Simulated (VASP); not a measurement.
# Rhodium: structure and properties in VASP, part 4 of 4

What structure does Rhodium take at this level, and what are its properties? The start is a cell from a database of measured crystal structures.

VASP 6.6.1; r2SCAN; plane waves and PAW (Rh_pv).

Still holding for the runs below: This run has no spin polarisation. Its electron count is odd, so without a moment it is a metal by construction. Spin-orbit coupling is off here; it would split degenerate levels.

So far. Step 11 (Volume scan with r2SCAN (run 6)): The run ends at a pressure of -10.17 GPa. Step 12 (Volume scan with r2SCAN (run 7)): The pressure falls from -10.17 to -14.37 GPa. The parabola predicted -14.21 GPa, +0.17 GPa off. The relaxed cell has a = 3.799 Å (conventional setting).

The database entry behind the starting cell differs from later determinations by our own check (an axis about 0.2 % short against later determinations), so it need not match the best structure at ambient conditions.

**14. Fit for r2SCAN (continued)**

The energy above the fitted minimum by volume:

```csv
volume (Å³/atom),energy above the fitted minimum (eV/atom)
12.886,0.0572
13.160,0.0262
13.434,0.00747
13.708,2.3e-4
13.982,0.00282
14.256,0.0142
14.531,0.0332
```

The fitted volume lies +0.45 % from the relaxed one. At a finite cutoff and mesh the minimum of the energy and the zero of the stress don't quite coincide, and the relaxation stops at a threshold.

**15. Optical spectrum (r2SCAN)**

This step: r2SCAN; plane waves and PAW (Rh_pv) (VASP 6.6.1).

LOPTICS sums transitions from filled to empty bands. The mesh is finer than in the run before. NBANDS is raised for it.

INCAR reads:

```
SYSTEM = Rh
PREC = Accurate
ENCUT = 400
EDIFF = 1E-06
NELM = 100
ISMEAR = 1
SIGMA = 0.2
LREAL = .FALSE.
ALGO = Normal
METAGGA = R2SCAN
LASPH = .TRUE.
NBANDS = 15
LORBIT = 11
LWAVE = .FALSE.
LCHARG = .FALSE.
KPAR = 2
LOPTICS = .TRUE.
NEDOS = 1500
CSHIFT = 0.1
```

POSCAR reads:

```
Rh
1.0
    0.0000000000      1.8995419912      1.8995419912
    1.8995419912      0.0000000000      1.8995419912
    1.8995419912      1.8995419912      0.0000000000
Rh
1
Direct
    0.0000000000      0.0000000000      0.0000000000
```

KPOINTS reads:

```
Automatic mesh
0
Gamma
18 18 18
0 0 0
```

PAW data sets: Rh_pv (PBE family, release 64).

Command:

```bash
$ mpirun -np 2 vasp_std
```

What it wrote:

```text
[... set-up lines as in an earlier step ...]
 entering main loop
       N       E                     dE             d eps       ncg     rms          rms(c)
DAV:   1     0.850220081799E+02    0.85022E+02   -0.75262E+03  5983   0.906E+02
DAV:   2    -0.276757782248E+02   -0.11270E+03   -0.10763E+03  6606   0.296E+02
DAV:   3    -0.291111472041E+02   -0.14354E+01   -0.14339E+01  6823   0.371E+01
DAV:   4    -0.291161308087E+02   -0.49836E-02   -0.49835E-02  6844   0.223E+00
DAV:   5    -0.291161696974E+02   -0.38889E-04   -0.38888E-04  6872   0.171E-01    0.129E+01
DAV:   6    -0.241375592321E+02    0.49786E+01   -0.34187E+00  5948   0.252E+01    0.258E+00
DAV:   7    -0.241379471701E+02   -0.38794E-03   -0.49494E-02  6361   0.300E+00    0.175E+00
DAV:   8    -0.241365678491E+02    0.13793E-02   -0.45095E-03  6781   0.798E-01    0.328E-01
DAV:   9    -0.241365502710E+02    0.17578E-04   -0.71287E-04  6907   0.317E-01    0.279E-02
DAV:  10    -0.241365989761E+02   -0.48705E-04   -0.12596E-04  6844   0.131E-01    0.385E-02
DAV:  11    -0.241365862361E+02    0.12740E-04   -0.12640E-05  6200   0.481E-02    0.781E-04
DAV:  12    -0.241365861689E+02    0.67171E-07   -0.16331E-07  4122   0.451E-03
   1 F= -.24136586E+02 E0= -.24136440E+02  d E =-.438831E-03
 optical routines
 imaginary and real dielectric function
 direction            1
 direction            2
 direction            3
```

Wall time 26 s (2 MPI ranks of Intel Xeon 6975P-C (Granite Rapids), shared host); peak memory 0.31 GiB; 51 s of CPU time.

From OUTCAR (step 15):

```text
   k-points           NKPTS =    195   k-points in BZ     NKDIM =    195   number of bands    NBANDS=     15

   NELECT =      15.0000    total number of electrons

 E-fermi :  11.7947

 k-point     1 :       0.0000    0.0000    0.0000
  band No.  band energies     occupation
    ...
      5       8.5985      2.00000
      6       8.5985      2.00000
      7       8.5985      2.00000
      8      10.7087      2.00000
      9      10.7087      2.00000
     10      28.5024      0.00000
     11      29.1777      0.00000
     12      34.2710      0.00000
     13      34.2710      0.00000
     14      34.2711      0.00000
    ...

  Total        0.0193173      0.0193173      0.0193173      0.0000000      0.0000000      0.0000000
  in kB        2.2577753      2.2577753      2.2577753      0.0000000      0.0000000      0.0000000
  external PRESSURE =       2.2577753 kB  Pullay stress =       0.0000000 kB

 POSITION                                       TOTAL-FORCE (eV/Angst)
 -----------------------------------------------------------------------------------
      0.00000      0.00000      0.00000         0.000000     -0.000000      0.000000
 -----------------------------------------------------------------------------------
    total drift:                                0.000000     -0.000000      0.000000

  FREE ENERGIE OF THE ION-ELECTRON SYSTEM (eV)
  ---------------------------------------------------
  free  energy   TOTEN  =       -24.1365861689 eV

  energy  without entropy=      -24.1361473383  energy(sigma->0) =      -24.13643989

 plasma frequency squared (from intraband transitions) (eV^2)
  --------------------------------------------------------------------------------------
     101.584       0.000       0.000
      -0.000     101.584      -0.000
       0.000      -0.000     101.584

[... 7 parts as in an earlier step ...]

[... 9 further parts left out ...]
```

These are independent-particle spectra without excitons or local fields, and fine structure depends on the mesh and on CSHIFT. The intraband (Drude) part is not in this spectrum.

This step gave:

```
bands                   : 15
irreducible k-points    : 195
free energy (TOTEN)     : -24.14 eV
energy at zero smearing : -24.14 eV
Fermi energy            : 11.79 eV
pressure                : 0.2258 GPa
```

The imaginary dielectric function, xx has structure finer than the step of the table below, so its rows give means over 1 eV, whole bins alone (the curve runs from 0 to 25.0 eV). Peaks (eV: height): 0.2: 283.

The imaginary dielectric function, xx by photon energy; means over each step:

```csv
photon energy (eV),"imaginary dielectric function, xx"
1,56.5
2,30.0
3,16.0
4,6.35
5,3.88
6,3.08
7,2.01
8,1.54
9,1.14
10,1.42
11,2.05
12,2.34
13,2.16
14,2.04
15,1.98
16,2.06
17,1.99
18,2.05
19,2.26
20,3.41
21,3.72
22,2.14
23,1.87
24,1.79
```

Real dielectric function, xx against photon energy:

```csv
photon energy (eV),"real dielectric function, xx"
0,429
1,18.3
2,-9.21
3,-6.74
4,-7.88
5,-3.05
6,-1.74
7,-0.847
8,0.125
9,0.678
10,1.34
11,1.75
12,1.21
13,1.86
14,1.39
15,1.14
16,1.22
17,1.36
18,1.42
19,1.69
20,1.21
21,0.0956
22,-0.475
23,-0.248
24,-0.645
```

**16. Results**

```yaml
relaxed_volume: 13.71 Å³/atom
relaxed_conventional_cell_a_b_c: 3.799, 3.799, 3.799 Å
space_group_after_relaxing_within_0p02_a: Fm-3m (No. 225)
band_gap: none, a metal
dos_at_the_fermi_level: 1.26 states/eV/cell
bulk_modulus_from_the_fit: 283 GPa
volume_from_the_fit: 13.8 Å³/atom
```

**Reading.** With r2SCAN, Rhodium relaxes to 13.71 Å³/atom in space group Fm-3m (held by the symmetry of the run), comes out as a metal and has a bulk modulus of 283 GPa. Against the listed cell the volume lies +0.3 %. Bands along the symmetry lines (r2SCAN): Of the bands kept, 4 cross the Fermi level on this path. Spin-orbit coupling is left out; it would split some degenerate bands. No search among competing phases was made. All values are for a static lattice at zero temperature.

**A fault in the set-up: too low a cutoff for the pressure**

The scan discussed here is shown in an earlier part, not in this one.

This study has ENCUT = 400 eV for its scan of the volume. The stress converges more slowly with the cutoff than energy differences do. VASP takes it at a fixed set of plane waves, and what an incomplete set leaves out, the Pulay stress, makes the pressure too low and a relaxed cell too small. VASP doesn't warn of that. The scan shows it: its pressures should equal -dE/dV of its own energies, but lie 1.2 GPa below on average.

The scan's 7 single points are repeated at higher cutoffs. Changes from the first run's INCAR to the rerun's:

```diff
-ENCUT = 400
+ENCUT = 680
```

Started by `mpirun -np 2 vasp_std`, the last run ends with:

```text
DAV:  10    -0.241024182327E+02   -0.54630E-04   -0.16980E-04  1992   0.162E-01    0.322E-02
DAV:  11    -0.241024062471E+02    0.11986E-04   -0.14441E-05  1932   0.525E-02    0.105E-03
DAV:  12    -0.241024063621E+02   -0.11507E-06   -0.19231E-07  1156   0.541E-03
   1 F= -.24102406E+02 E0= -.24103535E+02  d E =0.338722E-02
```

The runs side by side (E is the free energy, in a Birch-Murnaghan fit):

| run | ENCUT (eV) | pressure less -dE/dV (GPa) | volume at zero pressure (Å³/atom) | volume at the energy's minimum (Å³/atom) | wall time |
| --- | --- | --- | --- | --- | --- |
| first runs | 400 | -1.23 | 13.709 | 13.769 | 74 s on 2 ranks, 7 runs |
| the same again | 400 | -1.23 | 13.709 | 13.769 | 80 s on 2 ranks, 7 runs |
| test | 520 | -0.11 | 13.761 | 13.767 | 1.8 min on 2 ranks, 7 runs |
| rerun | 680 | -0.05 | 13.763 | 13.766 | 2.8 min on 2 ranks, 7 runs |

The last two rows agree within 0.002 Å³/atom and 0.06 GPa, so the tabulated values have converged to about that. The first runs were on 2 MPI ranks of Intel Xeon 6975P-C (Granite Rapids), shared host. The later ones used another build of VASP 6.6.1, on AMD EPYC (Zen 3 and Zen 4) in virtual machines on shared hosts, so their times compare only roughly.

At the higher cutoff the two pressures agree within 0.06 GPa on average. The volume at zero pressure goes from 13.709 to 13.763 Å³/atom, while the volume at the energy's minimum goes from 13.769 to 13.766 Å³/atom. So pressures above at the first cutoff are too low by about 1.2 GPa, and a cell relaxed on them is too small by about 0.4 % in volume. The properties computed on that cell weren't redone in this section.

[Lines on the potential files, build, host, timing and source positions are cut from VASP's logs without a mark.]

[Logs are printed without paths, hosts, clocks, repeated set-up lines and the standing remarks that a program may print on its own settings, such as how far it seeks lower states.]

[Hosts, paths, dates, database ids (printed as entryN), source tags and the programs' standing remarks are cut or masked in the printed files.]
